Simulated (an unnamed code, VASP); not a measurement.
## MoS2 in two plane-wave programs

Wanted: the spread between two codes on one cell, functional and k mesh. The cell is taken from a series of runs on this material, whose earlier steps may have relaxed, scaled, displaced or heated it; both programs get it as it stands.

Main program and level: unnamed code; plane waves, with VASP 6.6.1 beside it; PBE.

## (1) The starting structure

Symmetry: P6_3/mmc, No. 194, hexagonal system. Conventional cell: a = 3.106 Å, b = 3.106 Å, c = 12.078 Å, α = 90.00°, β = 90.00°, γ = 120.00°. Nearest to Mo lie 6 S at 2.39 Å. S has 3 Mo at 2.39 Å nearest. Farther neighbours and most contacts between anions are not listed.

## (2) VASP: G0W0 gap, PBE

Quasiparticle shifts depend on high empty states and on the cores, so they are the hardest test of two PAW sets.

Lines of VASP's logs that name or quote its potential files are left out.

The run reads the wave functions of an earlier VASP run, which isn't shown here.

INCAR reads:

```
SYSTEM = MoS2
PREC = Accurate
ENCUT = 370
ISMEAR = 0
SIGMA = 0.01
LREAL = .FALSE.
GGA = PE
NBANDS = 432
LASPH = .TRUE.
ALGO = EVGW0
NELMGW = 1
ENCUTGW = 140
NOMEGA = 64
PRECFOCK = Fast
NBANDSGW = 40
LWAVE = .FALSE.
LCHARG = .FALSE.
```

POSCAR reads:

```
MoS2
1.0
    3.1056200000      0.0000000000      0.0000000000
   -1.5528100000      2.6895458145      0.0000000000
    0.0000000000      0.0000000000     12.0775200000
Mo S
2 4
Direct
    0.3333333333      0.6666666667      0.2500000000
    0.6666666667      0.3333333333      0.7500000000
    0.3333333333      0.6666666667      0.6192095368
    0.6666666667      0.3333333333      0.1192095368
    0.3333333333      0.6666666667      0.8807904632
    0.6666666667      0.3333333333      0.3807904632
```

KPOINTS reads:

```
Automatic mesh
0
Gamma
6 6 2
0 0 0
```

PAW data sets: Mo_sv_GW and S_GW (PBE family, release 64).

Started as:

```console
$ mpirun -np 8 vasp_std
```

Numbers of over 12 decimals in the logs are rounded to 6 here.

Output:

```text
[banner, memory and clock lines left out]
running    8 mpi-ranks, on    1 nodes
 distrk:  each k-point on    8 cores,    1 groups
 distr:  one band on    1 cores,    8 groups

 POSCAR found type information on POSCAR MoS
 POSCAR found :  2 types and       6 ions
|                                                                             |
|           W    W    AA    RRRRR   N    N  II  N    N   GGGG   !!!           |
|           W    W   A  A   R    R  NN   N  II  NN   N  G    G  !!!           |
|           W    W  A    A  R    R  N N  N  II  N N  N  G       !!!           |
|           W WW W  AAAAAA  RRRRR   N  N N  II  N  N N  G  GGG   !            |
|           WW  WW  A    A  R   R   N   NN  II  N   NN  G    G                |
|           W    W  A    A  R    R  N    N  II  N    N   GGGG   !!!           |
|                                                                             |
|     For optimal performance we recommend to set                             |
|       NCORE = 2 up to number-of-cores-per-socket                            |
|     NCORE specifies how many cores store one orbital (NPAR=cpu/NCORE).      |
|     This setting can greatly improve the performance of VASP for DFT.       |
|     The default, NCORE=1 might be grossly inefficient on modern             |
|     multi-core architectures or massively parallel machines. Do your [...]  |
|     Unfortunately you need to use the default for GW and RPA                |
|     calculations (for HF NCORE is supported but not extensively tested      |
|     yet).                                                                   |
|                                                                             |

|                                                                             |
|           W    W    AA    RRRRR   N    N  II  N    N   GGGG   !!!           |
|           W    W   A  A   R    R  NN   N  II  NN   N  G    G  !!!           |
|           W    W  A    A  R    R  N N  N  II  N N  N  G       !!!           |
|           W WW W  AAAAAA  RRRRR   N  N N  II  N  N N  G  GGG   !            |
|           WW  WW  A    A  R   R   N   NN  II  N   NN  G    G                |
|           W    W  A    A  R    R  N    N  II  N    N   GGGG   !!!           |
|                                                                             |
|     The default for ENCUTGWSOFT is different in this version of VASP.       |
|     please manually set ENCUTGWSOFT =140 in the INCAR file.                 |
|                                                                             |

 LDA part: xc-table for (Slater+PW92), standard interpolation
 found WAVECAR, reading the header
 POSCAR, INCAR and KPOINTS ok, starting setup
 FFT: planning ... GRIDC
 FFT: planning ... GRID_SOFT
 FFT: planning ... GRID
 reading WAVECAR
 the WAVECAR file was read successfully
 initial charge from wavefunction

 The Fermi energy was updated, please check that it is located mid-gap
 values below the HOMO (VB) or above the LUMO (CB) will cause erroneous energies
 E-fermi :   8.6123

 calculate exact exchange contribution
 the WAVEDER file was read successfully
|                                                                             |
|           W    W    AA    RRRRR   N    N  II  N    N   GGGG   !!!           |
|           W    W   A  A   R    R  NN   N  II  NN   N  G    G  !!!           |
|           W    W  A    A  R    R  N N  N  II  N N  N  G       !!!           |
|           W WW W  AAAAAA  RRRRR   N  N N  II  N  N N  G  GGG   !            |
|           WW  WW  A    A  R   R   N   NN  II  N   NN  G    G                |
|           W    W  A    A  R    R  N    N  II  N    N   GGGG   !!!           |
|                                                                             |
|     Automatic setting of frequency mesh for GW failed. Frequency mesh       |
|     properly not suitable for determining QP energies. Consider             |
|     increasing number of kpoints.                                           |
|                                                                             |

energies w=
    0.000    0.000    0.690    0.000    1.378    0.000    2.063    0.000
    2.744    0.000    3.419    0.000    4.086    0.000    4.746    0.000
    5.398    0.000    6.040    0.000    6.674    0.000    7.298    0.000
    7.914    0.000    8.522    0.000    9.122    0.000    9.715    0.000
   10.302    0.000   10.884    0.000   11.462    0.000   12.036    0.000
   12.609    0.000   13.181    0.000   13.754    0.000   14.329    0.000
   14.907    0.000   15.490    0.000   16.080    0.000   16.679    0.000
   17.288    0.000   17.909    0.000   18.546    0.000   19.200    0.000
   19.873    0.000   20.570    0.000   21.293    0.000   22.047    0.000
   22.834    0.000   23.661    0.000   24.532    0.000   25.457    0.000
   26.438    0.000   27.489    0.000   28.617    0.000   29.836    0.000
   31.159    0.000   32.606    0.000   34.196    0.000   35.960    0.000
   37.927    0.000   40.140    0.000   42.654    0.000   45.537    0.000
   48.883    0.000   52.813    0.000   57.502    0.000   63.191    0.000
   70.241    0.000   79.200    0.000   90.958    0.000  107.048    0.000
  130.369    0.000  167.130    0.000  233.482    0.000  388.672    0.000
 responsefunction array rank=     392
 LDA part: xc-table for (Slater+PW92), standard interpolation

 allocating   8 responsefunctions rank=   392
 shmem allocating  64 responsefunctions rank=   392
 response function shared by NCSHMEM nodes    1
 Doing            8  frequencies on each core in blocks of           64
NQ=   1    0.0000    0.0000    0.0000,
|.........|.........|.........|.........|.........|.........|.........|.........
 performed       2003000 updates of chi_q(r,r)
 total number of BLAS operations       1864.13 Gflops
NQ=   2    0.1667    0.0000    0.0000,
|.........|.........|.........|.........|.........|.........|.........|.........
 performed       5596000 updates of chi_q(r,r)
 total number of BLAS operations       5736.34 Gflops
NQ=   3    0.3333    0.0000    0.0000,
|.........|.........|.........|.........|.........|.........|.........|.........
 performed       9189000 updates of chi_q(r,r)
 total number of BLAS operations       9865.92 Gflops
NQ=   4    0.5000    0.0000    0.0000,
|.........|.........|.........|.........|.........|.........|.........|.........
 performed      11884000 updates of chi_q(r,r)
 total number of BLAS operations      13111.78 Gflops
NQ=   5    0.1667    0.1667    0.0000,
|.........|.........|.........|.........|.........|.........|.........|.........
 performed      15477000 updates of chi_q(r,r)
 total number of BLAS operations      17241.36 Gflops
NQ=   6    0.3333    0.1667    0.0000,
|.........|.........|.........|.........|.........|.........|.........|.........
 performed      19485000 updates of chi_q(r,r)
 total number of BLAS operations      21945.24 Gflops
NQ=   7    0.3333    0.3333    0.0000,
|.........|.........|.........|.........|.........|.........|.........|.........
 performed      21834000 updates of chi_q(r,r)
 total number of BLAS operations      24760.31 Gflops
NQ=   8    0.0000    0.0000    0.5000,
|.........|.........|.........|.........|.........|.........|.........|.........
 performed      23837000 updates of chi_q(r,r)
 total number of BLAS operations      26701.75 Gflops
NQ=   9    0.1667    0.0000    0.5000,
|.........|.........|.........|.........|.........|.........|.........|.........
 performed      27430000 updates of chi_q(r,r)
 total number of BLAS operations      30637.53 Gflops
NQ=  10    0.3333    0.0000    0.5000,
|.........|.........|.........|.........|.........|.........|.........|.........
 performed      31023000 updates of chi_q(r,r)
 total number of BLAS operations      34658.87 Gflops
NQ=  11    0.5000    0.0000    0.5000,
|.........|.........|.........|.........|.........|.........|.........|.........
 performed      33718000 updates of chi_q(r,r)
 total number of BLAS operations      37642.55 Gflops
NQ=  12    0.1667    0.1667    0.5000,
|.........|.........|.........|.........|.........|.........|.........|.........
 performed      37311000 updates of chi_q(r,r)
 total number of BLAS operations      41926.08 Gflops
NQ=  13    0.3333    0.1667    0.5000,
|.........|.........|.........|.........|.........|.........|.........|.........
 performed      41319000 updates of chi_q(r,r)
 total number of BLAS operations      46654.56 Gflops
NQ=  14    0.3333    0.3333    0.5000,
|.........|.........|.........|.........|.........|.........|.........|.........
 performed      43668000 updates of chi_q(r,r)
 total number of BLAS operations      49426.15 Gflops
 resolving degeneracies of screened two electron integrals

 calculate QP shifts <psi_nk| G(iteration)W_0 |psi_nk>: iteration 1
 entering main loop
```

Hardware: 8 MPI ranks of Intel Xeon 6975P-C (Granite Rapids), shared host.

Parts of OUTCAR (step 2):

```text
ion  position               nearest neighbor table
   1  0.333  0.667  0.250-   4 2.39   6 2.39   4 2.39   6 2.39   4 2.39   6 2.39
   2  0.667  0.333  0.750-   3 2.39   5 2.39   3 2.39   5 2.39   3 2.39   5 2.39
   3  0.333  0.667  0.619-   2 2.39   2 2.39   2 2.39
   4  0.667  0.333  0.119-   1 2.39   1 2.39   1 2.39
   5  0.333  0.667  0.881-   2 2.39   2 2.39   2 2.39
   6  0.667  0.333  0.381-   1 2.39   1 2.39   1 2.39

  LATTYP: Found a hexagonal cell.
 ALAT       =     3.1056200000
 C/A-ratio  =     3.8889239508

 Subroutine GETGRP returns: Found 24 space group operations
 (whereof 12 operations were pure point group operations)

The static configuration has the point symmetry D_3d.
 The point group associated with its full space group is D_6h.

 Found     14 irreducible k-points:

   k-points           NKPTS =     14   k-points in BZ     NKDIM =     72   number of bands    NBANDS=    432

   dimension x,y,z NGX =    20 NGY =   20 NGZ =   80
   dimension x,y,z NGXF=    40 NGYF=   40 NGZF=  160

   ENCUT  =  370.0 eV  27.19 Ry    5.21 a.u.   4.87  4.87 18.94*2*pi/ulx,y,z

   NELECT =      52.0000    total number of electrons

  energy-cutoff  :      370.00
  volume of cell :      100.88
      direct lattice vectors                 reciprocal lattice vectors
     3.105620000  0.000000000  0.000000000     0.321996896  0.185904995  0.000000000
    -1.552810000  2.689545815  0.000000000     0.000000000  0.371809989  0.000000000
     0.000000000  0.000000000 12.077520000     0.000000000  0.000000000  0.082798455

 k-points in reciprocal lattice and weights: Automatic mesh
   0.00000000  0.00000000  0.00000000       0.014
   0.16666667  0.00000000  0.00000000       0.083
   0.33333333  0.00000000  0.00000000       0.083
   0.50000000  0.00000000  0.00000000       0.042
   0.16666667  0.16666667  0.00000000       0.083
   0.33333333  0.16666667  0.00000000       0.167
   0.33333333  0.33333333  0.00000000       0.028
   0.00000000  0.00000000  0.50000000       0.014
   0.16666667  0.00000000  0.50000000       0.083
[...]
0.33333333  0.16666667  0.50000000       0.167
   0.33333333  0.33333333  0.50000000       0.028

 E-fermi :   8.6123

 QP shifts <psi_nk| G(iteration)W_0 |psi_nk>: iteration 1
 for sc-GW calculations column KS-energies equals QP-energies in previous step
 and V_xc(KS)=  KS-energies - (<T + V_ion + V_H > + <T+V_H+V_ion>^1  + <V_x>^1)
 k-point   1 :       0.0000    0.0000    0.0000
  band No.  KS-energies  QP-energies   sigma(KS)   V_xc(KS)     V^pw_x(r,r')   Z            occupation Imag(sigma)
    ...
     23       6.2449       6.0823     -16.4489     -16.2323     -17.7633       0.7506       2.0000       0.1732
     24       6.8136       6.6857     -15.4934     -15.3226     -16.5676       0.7482       2.0000       0.1725
     25       7.1050       6.6449     -14.5439     -13.9373     -16.2888       0.7585       2.0000       0.1805
     26       8.2192       8.1389     -16.4012     -16.2940     -16.8850       0.7496       2.0000       0.1023
     27      10.4884      10.9108     -15.1356     -15.6983     -10.9427       0.7507       0.0000      -0.2116
     28      10.4884      10.9108     -15.1356     -15.6983     -10.9427       0.7507       0.0000      -0.2116
     29      10.5284      10.9381     -15.0184     -15.5645     -10.7975       0.7504       0.0000      -0.2144
     30      10.5284      10.9381     -15.0184     -15.5645     -10.7975       0.7504       0.0000      -0.2144
    ...

 k-point   2 :       0.1667    0.0000    0.0000
  band No.  KS-energies  QP-energies   sigma(KS)   V_xc(KS)     V^pw_x(r,r')   Z            occupation Imag(sigma)
    ...
     23       6.1716       5.7720     -14.6860     -14.1554     -16.4862       0.7533       2.0000       0.1999
     24       6.8531       6.7453     -15.7907     -15.6464     -16.8771       0.7473       2.0000       0.1683
     25       7.0992       6.6567     -14.5067     -13.9219     -16.2306       0.7567       2.0000       0.1771
     26       7.4039       7.2840     -15.9252     -15.7652     -16.7995       0.7490       2.0000       0.1382
     27       9.7532      10.0908     -14.8313     -15.2800     -10.8976       0.7523       0.0000      -0.1926
     28      10.1500      10.5131     -15.1442     -15.6311     -11.1880       0.7457       0.0000      -0.2085
     29      10.2444      10.7173     -15.3995     -16.0255     -11.0425       0.7555       0.0000      -0.2087
     30      10.3417      10.7254     -15.4364     -15.9524     -11.2936       0.7436       0.0000      -0.2298
    ...

 k-point   3 :       0.3333    0.0000    0.0000
  band No.  KS-energies  QP-energies   sigma(KS)   V_xc(KS)     V^pw_x(r,r')   Z            occupation Imag(sigma)
    ...
     23       6.3013       6.0457     -15.1995     -14.8586     -16.7662       0.7499       2.0000       0.1997
     24       6.3013       6.0457     -15.1995     -14.8586     -16.7662       0.7499       2.0000       0.1997
     25       6.4666       6.1687     -15.4793     -15.0828     -17.1708       0.7513       2.0000       0.1931
     26       6.6334       6.4769     -15.5817     -15.3730     -16.8251       0.7498       2.0000       0.1779
     27       9.6136      10.0348     -15.5277     -16.0897     -11.4138       0.7496       0.0000      -0.1989
     28       9.8459      10.3393     -16.4332     -17.0967     -12.2585       0.7437       0.0000      -0.2098
     29      10.0523      10.5417     -16.5224     -17.1841     -12.2711       0.7396       0.0000      -0.2221
     30      10.4473      10.9035     -16.1144     -16.7297     -11.6815       0.7414       0.0000      -0.2519
    ...

 k-point   4 :       0.5000    0.0000    0.0000
  band No.  KS-energies  QP-energies   sigma(KS)   V_xc(KS)     V^pw_x(r,r')   Z            occupation Imag(sigma)
    ...
     23       6.6122       6.2098     -14.6076     -14.0738     -16.3664       0.7539       2.0000       0.1893
     24       6.7812       6.4550     -14.4137     -13.9851     -15.7141       0.7610       2.0000       0.1668
     25       6.8913       6.5148     -14.8710     -14.3726     -16.5005       0.7553       2.0000       0.1754
     26       6.9018       6.6801     -15.1421     -14.8487     -16.3222       0.7555       2.0000       0.1618
     27      10.0785      10.6861     -17.7782     -18.6072     -13.2370       0.7329       0.0000      -0.2390
     28      10.1331      10.7362     -17.7577     -18.5821     -13.1808       0.7316       0.0000      -0.2440
     29      10.3651      10.8793     -16.5933     -17.2905     -11.9611       0.7376       0.0000      -0.2611
     30      10.7547      11.2956     -17.2005     -17.9384     -12.3787       0.7329       0.0000      -0.2953
    ...

[... 4 further parts left out ...]
```

## Going back to the frequency grid

The log of VASP's run of step 2 flags a fault:

```text
 -----------------------------------------------------------------------------
|                                                                             |
|           W    W    AA    RRRRR   N    N  II  N    N   GGGG   !!!           |
|           W    W   A  A   R    R  NN   N  II  NN   N  G    G  !!!           |
|           W    W  A    A  R    R  N N  N  II  N N  N  G       !!!           |
|           W WW W  AAAAAA  RRRRR   N  N N  II  N  N N  G  GGG   !            |
|           WW  WW  A    A  R   R   N   NN  II  N   NN  G    G                |
|           W    W  A    A  R    R  N    N  II  N    N   GGGG   !!!           |
|                                                                             |
|     Automatic setting of frequency mesh for GW failed. Frequency mesh       |
|     properly not suitable for determining QP energies. Consider             |
|     increasing number of kpoints.                                           |
|                                                                             |
 -----------------------------------------------------------------------------
```

With NOMEGA = 64 and the range left to VASP, the grid reaches 389 eV, and near 10 eV its points lie 0.59 eV apart. Its first step, 0.69 eV, is too large beside a starting gap of 0.79 eV. The warning suggests more k points, but the grid itself can be refined on the same mesh. A coarse grid also brings a wide broadening, because the default CSHIFT goes as OMEGAMAX/NOMEGA, and that shifts the quasiparticle levels.

The rerun takes more frequencies, sets the end of the grid's dense part (OMEGAMAX), and fixes CSHIFT so that grid and broadening can be tested one at a time. After a fresh ground state and empty bands, the GW step runs with these changes:

```diff
-NOMEGA = 64
+NOMEGA = 384
+MAXMEM = 1400
+OMEGAMAX = 30
+CSHIFT = 0.2
```

MAXMEM only caps each rank's memory. Started by `mpirun -np 16 vasp_std`, it gives these band edges in OUTCAR:

```text
 k-point   1 :       0.0000    0.0000    0.0000
  band No.  KS-energies  QP-energies   sigma(KS)   V_xc(KS)     V^pw_x(r,r')   Z            occupation Imag(sigma)
    ...
     26       8.2192       8.1555     -16.3796     -16.2940     -16.8850       0.7445       2.0000       0.0168
    ...
 k-point   5 :       0.1667    0.1667    0.0000
  band No.  KS-energies  QP-energies   sigma(KS)   V_xc(KS)     V^pw_x(r,r')   Z            occupation Imag(sigma)
    ...
     27       9.0054       9.2869     -14.6720     -15.0451     -10.9274       0.7545       0.0000      -0.0348
```

The series that tests it:

| run | NOMEGA | OMEGAMAX (eV) | CSHIFT (eV) | spacing near 10 eV (eV) | grid warning | gap (eV) |
| --- | --- | --- | --- | --- | --- | --- |
| first run | 64 | default | default | 0.59 | yes | 1.200 |
| the same again | 64 | default | default | 0.59 | yes | 1.200 |
| test | 192 | 30 | 0.4 | 0.31 | no | 1.142 |
| test | 192 | 30 | 0.2 | 0.31 | no | 1.132 |
| rerun | 384 | 30 | 0.2 | 0.15 | no | 1.131 |

Doubling the grid from 192 to 384 points moves the gap by under 1 meV, and the warning is gone. Halving the broadening from 0.4 to 0.2 eV moves it by 10 meV. The rerun is thus converged in the frequency integration to about 0.02 eV. The first run was on 8 MPI ranks of Intel Xeon 6975P-C (Granite Rapids), shared host. The new runs used another build of VASP 6.6.1, on 16 MPI ranks of AMD EPYC (Zen 4) in a virtual machine, shared host.

The quasiparticle gap on this mesh is 1.13 eV, not 1.20 eV: the first grid put it 0.07 eV (6 %) too high. The smallest direct gap goes from 2.37 to 2.30 eV. Anything else that rests on VASP's first quasiparticle levels still carries the first grid's error. The reruns keep the bands, response cutoff and k mesh of the first, so they say nothing about convergence in those.

(Continued in part 2 of 2.)

[Lines on the potential files, build, host, timing and source positions are cut from VASP's logs without a mark.]

[Logs are printed without paths, hosts, clocks, repeated set-up lines and the standing remarks that a program may print on its own settings, such as how far it seeks lower states.]

[Hosts, paths, dates, database ids (printed as entryN), source tags and the programs' standing remarks are cut or masked in the printed files.]

[VASP runs that did not converge can be left out without a line of their own.]
